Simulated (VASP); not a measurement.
# InP: input slips in a phonon run and what they do, part 2 of 2

Some phonon runs on InP get a fault in the input on purpose. Which of them show, and how? The starting structure is a measured crystal structure from the Crystallography Open Database.

VASP 6.6.1.

Results so far: reference T2 302.8 cm⁻¹.

## Step 3: Modes with finite displacements, else as the reference

Level of this step: LDA; plane waves and PAW (In_d, P) (VASP).

Against step 2 the input has IBRION = 6, NFREE = 2, POTIM = 0.015 and no LEPSILON (also changed: NSW).

File INCAR:

```
SYSTEM = InP
PREC = Accurate
ENCUT = 450
EDIFF = 1E-08
NELM = 100
ISMEAR = 0
SIGMA = 0.03
LREAL = .FALSE.
ALGO = Normal
GGA = CA
NBANDS = 15
LORBIT = 11
LWAVE = .FALSE.
LCHARG = .FALSE.
KPAR = 4
IBRION = 6
NFREE = 2
POTIM = 0.015
NSW = 1
ISIF = 2
```

File POSCAR:

```
InP
1.0
    0.0000000000      2.9143661100      2.9143661100
    2.9143661100      0.0000000000      2.9143661100
    2.9143661100      2.9143661100      0.0000000000
In P
1 1
Direct
    0.0000000000      0.0000000000      0.0000000000
    0.7500000000      0.7500000000      0.7500000000
```

File KPOINTS:

```
Automatic mesh
0
Gamma
10 10 10
0 0 0
```

The projector-augmented-wave data sets are In_d and P (LDA family, release 64).

Launch:

```bash
$ mpirun -np 4 vasp_std
```

The log of the run:

```text
[... set-up lines as in an earlier step ...]
 entering main loop
       N       E                     dE             d eps       ncg     rms          rms(c)
[... 16 cycles as in an earlier step ...]
   1 F= -.96743684E+01 E0= -.96743684E+01  d E =-.939260E-15
[...]
2 F= -.96734369E+01 E0= -.96734369E+01  d E =-.704360E-13
[...]
3 F= -.96734369E+01 E0= -.96734369E+01  d E =-.710449E-13
[...]
4 F= -.96734439E+01 E0= -.96734439E+01  d E =-.713435E-13
[...]
5 F= -.96734439E+01 E0= -.96734439E+01  d E =-.712792E-13
 Finite differences progress:
  Degree of freedom:   2/  2
  Displacement:        2/  2
  Total:               4/  4
```

Wall time 31 s (4 MPI ranks of AMD EPYC 9R45, shared host); peak memory 1.1 GiB; 2 min of CPU time.

OUTCAR, selected parts (step 3):

```text
  Total       -0.0003709      0.0022848      0.0022848      0.0000000     -0.1244458      0.0000000
  in kB       -0.0120040      0.0739428      0.0739428      0.0000000     -4.0274362      0.0000000
  external PRESSURE =       0.0452939 kB  Pullay stress =       0.0000000 kB

 POSITION                                       TOTAL-FORCE (eV/Angst)
 -----------------------------------------------------------------------------------
      0.00000      0.00000      0.00000        -0.123212     -0.000000     -0.000000
      4.35655      4.37155      4.37155         0.123212      0.000000      0.000000
 -----------------------------------------------------------------------------------
    total drift:                               -0.000044     -0.000000     -0.000000

  FREE ENERGIE OF THE ION-ELECTRON SYSTEM (eV)
  ---------------------------------------------------
  free  energy   TOTEN  =        -9.6734439417 eV

  energy  without entropy=       -9.6734439417  energy(sigma->0) =       -9.67344394

[... 2 parts as in an earlier step ...]

[... 1 further part left out ...]
[key lines of the parts left out:]
E-fermi :   5.3527
```

The last energy, forces and stress in OUTCAR belong to the last displaced cell, not to that of POSCAR.

With finite displacements, else as the reference the mode is T2 302.7 cm⁻¹, -0.1 cm⁻¹ from the reference.

## Step 4: Modes with perturbation theory asked for with a meta-GGA

A slip made on purpose: perturbation theory asked for with a meta-GGA. Against step 2 the input has METAGGA = R2SCAN, LASPH = .TRUE. and no GGA (also changed: NELM).

File INCAR:

```
SYSTEM = InP
PREC = Accurate
ENCUT = 450
EDIFF = 1E-08
NELM = 60
ISMEAR = 0
SIGMA = 0.03
LREAL = .FALSE.
ALGO = Normal
NBANDS = 15
LORBIT = 11
LWAVE = .FALSE.
LCHARG = .FALSE.
KPAR = 4
IBRION = 8
LEPSILON = .TRUE.
ISIF = 2
METAGGA = R2SCAN
LASPH = .TRUE.
```

POSCAR is that of step 3.

KPOINTS is that of step 3.

Launch:

```bash
$ mpirun -np 4 vasp_std
```

The log of the run:

```text
[banner, memory and clock lines left out]
running    4 mpi-ranks, on    1 nodes
[...]
|                                                                             |
|               ----> ADVICE to this user running VASP <----                  |
|                                                                             |
|     You enforced a specific xc type in the INCAR file but a different       |
|     [... a line on the potential file left out ...]
|     I HOPE YOU KNOW WHAT YOU ARE DOING!                                     |
|                                                                             |

 LDA part: xc-table for (None), standard interpolation
 POSCAR, INCAR and KPOINTS ok, starting setup
[...]
entering main loop
       N       E                     dE             d eps       ncg     rms          rms(c)
DAV:   1    -0.303606490195E+03   -0.30361E+03   -0.79344E+03  1410   0.125E+03
DAV:   2    -0.415217078086E+03   -0.11161E+03   -0.10676E+03  1529   0.296E+02
[...]
1 F= -.41917270E+03 E0= -.41917270E+03  d E =-.288306E-16
|                                                                             |
|     EEEEEEE  RRRRRR   RRRRRR   OOOOOOO  RRRRRR      ###     ###     ###     |
|     E        R     R  R     R  O     O  R     R     ###     ###     ###     |
|     E        R     R  R     R  O     O  R     R     ###     ###     ###     |
|     EEEEE    RRRRRR   RRRRRR   O     O  RRRRRR       #       #       #      |
|     E        R   R    R   R    O     O  R   R                               |
|     E        R    R   R    R   O     O  R    R      ###     ###     ###     |
|     EEEEEEE  R     R  R     R  OOOOOOO  R     R     ###     ###     ###     |
|                                                                             |
|     You have switched on METAGGA and linear-response routines. This         |
|     combination is currently not supported. If you have selected            |
|     LEPSILON=.TRUE., you can try using LCALCEPS=.TRUE. instead. In all      |
|     other cases, VASP will stop. SOOO sorry...                              |
|                                                                             |
|       ---->  I REFUSE TO CONTINUE WITH THIS SICK JOB ... BYE!!! <----       |
|                                                                             |

1
1
1
1
```

The job ended after 30 s (4 MPI ranks).

VASP stopped with this message: “You have switched on METAGGA and linear-response routines. This combination is currently not supported. If you have selected LEPSILON=.TRUE., you can try using LCALCEPS=.TRUE. instead”.

## Step 5: Modes with a structure that was not relaxed

A slip made on purpose: a structure that was not relaxed. Against step 2 the input has another starting structure (also changed: NELM).

INCAR, as its differences from that of step 4:

```diff
@@ -9,2 +9,3 @@
 ALGO = Normal
+GGA = CA
 NBANDS = 15
@@ -17,3 +18 @@
 ISIF = 2
-METAGGA = R2SCAN
-LASPH = .TRUE.
```

File POSCAR:

```
InP
1.0
    0.0000000000      2.9343500000      2.9343500000
    2.9343500000      0.0000000000      2.9343500000
    2.9343500000      2.9343500000      0.0000000000
In P
1 1
Direct
    0.0000000000      0.0000000000      0.0000000000
    0.7500000000      0.7500000000      0.7500000000
```

KPOINTS is that of step 4.

Launch:

```bash
$ mpirun -np 4 vasp_std
```

The log of the run:

```text
[... set-up lines as in an earlier step ...]
 entering main loop
       N       E                     dE             d eps       ncg     rms          rms(c)
DAV:   1     0.106707327606E+03    0.10671E+03   -0.77280E+03  1417   0.119E+03
DAV:   2    -0.257535608934E+01   -0.10928E+03   -0.10473E+03  1459   0.289E+02
DAV:   3    -0.990500451370E+01   -0.73296E+01   -0.72895E+01  1837   0.781E+01
DAV:   4    -0.100925928013E+02   -0.18759E+00   -0.18752E+00  1699   0.138E+01
[...]
DAV:  13    -0.966991270755E+01    0.29946E-07   -0.33291E-07  1753   0.337E-03    0.102E-02
DAV:  14    -0.966991268263E+01    0.24920E-07   -0.41361E-08  1809   0.304E-03    0.285E-03
DAV:  15    -0.966991267356E+01    0.90699E-08   -0.30097E-08  1655   0.158E-03
   1 F= -.96699127E+01 E0= -.96699127E+01  d E =-.383387E-12
 Linear response reoptimize wavefunctions to high precision
DAV:   1    -0.966991267363E+01   -0.70031E-10   -0.13099E-09  1544   0.236E-04
DAV:   2    -0.966991267359E+01    0.32287E-10   -0.61982E-11  1006   0.723E-05
 Linear response G [H, r] |phi>, progress :
  Direction:   1
[...]
RMM:  17    -0.236980085070E+00    0.61386E-08    0.16018E-07  6092   0.615E-05    0.156E-05
 first order change of Fermi-energy   0.21754E-04
 force on displaced ion       1 direction 1 :  -7.835   0.000   0.000
 Born effective charge ion    1 direction 1 :   2.525   0.000   0.000
 Linear response progress:
  Degree of freedom:   2/  2
       N       E                     dE             d eps       ncg     rms          rms(c)
RMM:   1    -0.501936153164E-01   -0.50194E-01    0.34480E-02 10820   0.180E+00
RMM:   2    -0.482175288811E-01    0.19761E-02   -0.40404E-04  8373   0.639E-01    0.150E-01
RMM:   3    -0.487637426369E-01   -0.54621E-03   -0.15518E-03  9501   0.272E-01    0.573E-02
RMM:   4    -0.489993178954E-01   -0.23558E-03   -0.20634E-04  9651   0.103E-01    0.178E-02
[...]
RMM:  12    -0.490215554616E-01   -0.16022E-07    0.33629E-08 10586   0.483E-05    0.363E-05
RMM:  13    -0.490215225768E-01    0.32885E-07   -0.55497E-08  9517   0.299E-05    0.504E-05
RMM:  14    -0.490215322347E-01   -0.96579E-08   -0.54880E-08 10070   0.259E-05    0.527E-06
 first order change of Fermi-energy   0.97369E-04
 force on displaced ion       2 direction 1 :  -7.794  -0.000  -0.000
 Born effective charge ion    2 direction 1 :  -2.604   0.000   0.000
 Born effective charges drift removed
 Linear response finished
```

Run time: 2.2 min. Hardware: 4 MPI ranks; peak memory 1.5 GiB.

From OUTCAR (step 5):

```text
  Total       -0.4395266     -0.4395266     -0.4395266      0.0000000      0.0000000      0.0000000
  in kB      -13.9357399    -13.9357399    -13.9357399      0.0000000      0.0000000      0.0000000
  external PRESSURE =     -13.9357399 kB  Pullay stress =       0.0000000 kB

 POSITION                                       TOTAL-FORCE (eV/Angst)
 -----------------------------------------------------------------------------------
      0.00000      0.00000      0.00000         0.000000      0.000000      0.000000
      4.40152      4.40152      4.40152        -0.000000     -0.000000     -0.000000
 -----------------------------------------------------------------------------------
    total drift:                               -0.000000     -0.000000     -0.000000

 MACROSCOPIC STATIC DIELECTRIC TENSOR (including local field effects in DFT)
 ------------------------------------------------------
          17.212417     0.000000    -0.000000
           0.000000    17.212417     0.000000
           0.000000     0.000000    17.212417
 ------------------------------------------------------

 MACROSCOPIC STATIC DIELECTRIC TENSOR IONIC CONTRIBUTION
 ------------------------------------------------------
           3.021150    -0.000000     0.000000
           0.000000     3.021150     0.000000
           0.000000     0.000000     3.021150
 ------------------------------------------------------

[... 1 part as in an earlier step ...]

[... 1 further part left out ...]
```

With a structure that was not relaxed the mode is T2 294.9 cm⁻¹, -7.9 cm⁻¹ from the reference.

## Step 6: Modes with a k mesh far too coarse

A slip made on purpose: a k mesh far too coarse. Against step 2 the input has a 2×2×2 mesh (also changed: NELM and KPAR).

INCAR, as its differences from that of step 5:

```diff
@@ -14,3 +14,2 @@
 LCHARG = .FALSE.
-KPAR = 4
 IBRION = 8
```

File POSCAR:

```
InP
1.0
    0.0000000000      2.9143661100      2.9143661100
    2.9143661100      0.0000000000      2.9143661100
    2.9143661100      2.9143661100      0.0000000000
In P
1 1
Direct
    0.0000000000      0.0000000000      0.0000000000
    0.7500000000      0.7500000000      0.7500000000
```

File KPOINTS:

```
Automatic mesh
0
Gamma
2 2 2
0 0 0
```

Launch:

```bash
$ mpirun -np 4 vasp_std
```

The log of the run:

```text
[banner, memory and clock lines left out]
running    4 mpi-ranks, on    1 nodes
[...]
LDA part: xc-table for (Slater(with rela. corr.)+CA(PZ))
 , standard interpolation
|                                                                             |
|           W    W    AA    RRRRR   N    N  II  N    N   GGGG   !!!           |
|           W    W   A  A   R    R  NN   N  II  NN   N  G    G  !!!           |
|           W    W  A    A  R    R  N N  N  II  N N  N  G       !!!           |
|           W WW W  AAAAAA  RRRRR   N  N N  II  N  N N  G  GGG   !            |
|           WW  WW  A    A  R   R   N   NN  II  N   NN  G    G                |
|           W    W  A    A  R    R  N    N  II  N    N   GGGG   !!!           |
|                                                                             |
|     The number of bands has been changed from the values supplied in [...]  |
|     The orbitals not found in the WAVECAR file will be initialized with     |
|     random numbers, which is usually adequate. For correlated               |
[...]
RMM:  21    -0.236451347960E+00   -0.40546E-08    0.59785E-08   126   0.162E-06    0.201E-06
 first order change of Fermi-energy  -0.15335E-01
 force on displaced ion       1 direction 1 :  -8.770  -0.000  -0.000
 Born effective charge ion    1 direction 1 :   4.468   0.000   0.000
 Linear response progress:
  Degree of freedom:   2/  2
       N       E                     dE             d eps       ncg     rms          rms(c)
RMM:   1    -0.505216498592E-01   -0.50522E-01    0.45681E-02   344   0.176E+00
RMM:   2    -0.506913141429E-01   -0.16966E-03    0.74664E-04   266   0.565E-01    0.172E-01
RMM:   3    -0.513196154364E-01   -0.62830E-03   -0.13016E-03   306   0.224E-01    0.725E-02
RMM:   4    -0.516606118618E-01   -0.34100E-03   -0.16565E-04   311   0.973E-02    0.227E-02
[...]
RMM:  17    -0.517037288262E-01    0.30640E-07    0.44404E-13   121   0.179E-06    0.979E-07
RMM:  18    -0.517037420844E-01   -0.13258E-07   -0.25480E-13   110   0.129E-06    0.983E-07
RMM:  19    -0.517037396901E-01    0.23943E-08    0.27458E-13    95   0.101E-06    0.923E-07
 first order change of Fermi-energy   0.15335E-01
 force on displaced ion       2 direction 1 :  -8.740   0.000   0.000
 Born effective charge ion    2 direction 1 : -21.598   0.000   0.000
 Born effective charges drift removed
 Linear response finished
```

Wall time 8.4 s (4 MPI ranks); peak memory 0.4 GiB; 32 s of CPU time.

Parts of OUTCAR (step 6):

```text
  Total        1.2639603      1.2639603      1.2639603      0.0000000      0.0000000     -0.0000000
  in kB       40.9054981     40.9054981     40.9054981      0.0000000      0.0000000     -0.0000000
  external PRESSURE =      40.9054981 kB  Pullay stress =       0.0000000 kB

 MACROSCOPIC STATIC DIELECTRIC TENSOR (including local field effects in DFT)
 ------------------------------------------------------
         806.078921    -0.000000     0.000000
          -0.000000   806.078921     0.000000
           0.000000     0.000000   806.078921
 ------------------------------------------------------

 MACROSCOPIC STATIC DIELECTRIC TENSOR IONIC CONTRIBUTION
 ------------------------------------------------------
          70.778135     0.000000     0.000000
           0.000000    70.778135     0.000000
           0.000000     0.000000    70.778135
 ------------------------------------------------------

[... 2 parts as in an earlier step ...]

[... 1 further part left out ...]
```

With a k mesh far too coarse the mode is T2 312.3 cm⁻¹, +9.5 cm⁻¹ from the reference.

## Step 7: Modes with a displacement typed far too large

A slip made on purpose: a displacement typed far too large. Against step 2 the input has IBRION = 6, NFREE = 2, POTIM = 0.25 and no LEPSILON (also changed: NELM and NSW).

INCAR, as its differences from that of step 6:

```diff
@@ -14,4 +14,7 @@
 LCHARG = .FALSE.
-IBRION = 8
-LEPSILON = .TRUE.
+KPAR = 4
+IBRION = 6
+NFREE = 2
+POTIM = 0.25
+NSW = 1
 ISIF = 2
```

POSCAR is that of step 6.

File KPOINTS:

```
Automatic mesh
0
Gamma
10 10 10
0 0 0
```

Launch:

```bash
$ mpirun -np 4 vasp_std
```

The log of the run:

```text
[... set-up lines as in an earlier step ...]
 entering main loop
       N       E                     dE             d eps       ncg     rms          rms(c)
[... 16 cycles as in an earlier step ...]
   1 F= -.96743684E+01 E0= -.96743684E+01  d E =-.939260E-15
[...]
2 F= -.96734369E+01 E0= -.96734369E+01  d E =-.704360E-13
[...]
3 F= -.96734369E+01 E0= -.96734369E+01  d E =-.710449E-13
[...]
4 F= -.96734439E+01 E0= -.96734439E+01  d E =-.713435E-13
[...]
5 F= -.96734439E+01 E0= -.96734439E+01  d E =-.712792E-13
 Finite differences progress:
  Degree of freedom:   2/  2
  Displacement:        2/  2
  Total:               4/  4
```

Wall time 31 s (4 MPI ranks); peak memory 1.1 GiB.

Parts of OUTCAR (step 7):

```text
[... 6 parts as in an earlier step ...]

[... 1 further part left out ...]
[key lines of the parts left out:]
E-fermi :   5.3527
```

With a displacement typed far too large the mode is T2 302.7 cm⁻¹, as with finite displacements, else as the reference.

## Step 8: Comparison

```
                                          run            ended     T2                method  core minutes
                                    reference        converged  302.8   perturbation theory          9.47
  finite displacements, else as the reference        converged  302.7  finite displacements          2.07
perturbation theory asked for with a meta-GGA  stopped by VASP      -   perturbation theory           2.0
             a structure that was not relaxed        converged  294.9   perturbation theory          8.67
                      a k mesh far too coarse        converged  312.3   perturbation theory          0.56
           a displacement typed far too large        converged  302.7  finite displacements          2.07
```

Modes are in cm⁻¹, degenerate ones as one, matched between runs by symmetry and order. A number in brackets counts the listed modes of one symmetry from the lowest. The symmetry labels come from an automatic analysis and can be wrong where levels nearly coincide. Core minutes are wall time times ranks of the run shown, on a shared host.

## Step 9: What came out

| Item | Value |
| --- | --- |
| T2, reference | 302.8 cm⁻¹ |
| T2, finite displacements, else as the reference | 302.7 cm⁻¹ |
| T2, a structure that was not relaxed | 294.9 cm⁻¹ |
| T2, a k mesh far too coarse | 312.3 cm⁻¹ |
| T2, a displacement typed far too large | 302.7 cm⁻¹ |
| run with perturbation theory asked for with a meta-GGA | stopped by VASP |

What this shows: VASP stopped by itself in the run with perturbation theory asked for with a meta-GGA. Finished, but with signs in the output that stand out against the reference: a structure that was not relaxed, with modes off by up to -7.9 cm⁻¹, in T2 (signs: a pressure of -1.4 GPa on the undisplaced cell); a k mesh far too coarse, with modes off by up to +10 cm⁻¹, in T2 (signs: a pressure of 4.1 GPa on the undisplaced cell). The displacement typed far too large never took effect: VASP put its default in its place. Runs with finite displacements are held against the sound run of that kind. The dielectric constants and Born charges in the logs aren't compared here; at a small gap they can be far off, and in a run without a gap they mean nothing. The frequencies are harmonic, and the splitting of polar modes by their long-range field is left out. Further runs on this material are not shown.

## Rerun: too coarse a k mesh for the dielectric tensor

The dielectric tensor of the phonon run in step 5 comes from a 10×10×10 mesh. It converges far more slowly with the k mesh than the energy does, because the transitions with the least energy weigh most and often lie in a small part of the zone. VASP doesn't warn of that, so only denser meshes can show it.

The rerun has a denser mesh (without the modes, to save time). Changes to INCAR:

```diff
-KPAR = 4
-IBRION = 8
```

KPOINTS:

```
Automatic mesh
0
Gamma
40 40 40
0 0 0
```

VASP rounds the bands to 16 for these ranks. Before and after:

| run | k mesh | ε∞ xx | wall time |
| --- | --- | --- | --- |
| first run | 10×10×10 | 17.212 | 2.2 min |
| the same again | 10×10×10 | 17.213 | 69 s (on 32 ranks) |
| test | 15×15×15 | 13.166 | 98 s (on 32 ranks) |
| test | 20×20×20 | 12.306 | 3.5 min (on 32 ranks) |
| test | 30×30×30 | 11.951 | 11 min (on 32 ranks) |
| rerun | 40×40×40 | 11.896 | 55 min |

The last two rows agree within 0.056 in ε∞, so these results are converged in this setting to about that. The first run was on 4 MPI ranks of AMD EPYC 9R45 (Zen 5), shared host. The new runs used another build of VASP 6.6.1, and the rerun was on 8 MPI ranks of AMD EPYC (Zen 4) in a virtual machine, shared host.

ε∞ xx goes from 17.212 to 11.896 (-30.9 %). These values supersede the first ones. Other numbers and conclusions above still rest on the first settings, and may be off too.

[Lines on the potential files, build, host, timing and source positions are cut from VASP's logs without a mark.]

[Logs are printed without paths, hosts, clocks, repeated set-up lines and the standing remarks that a program may print on its own settings, such as how far it seeks lower states.]

[Hosts, paths, dates, database ids (printed as entryN), source tags and the programs' standing remarks are cut or masked in the printed files.]
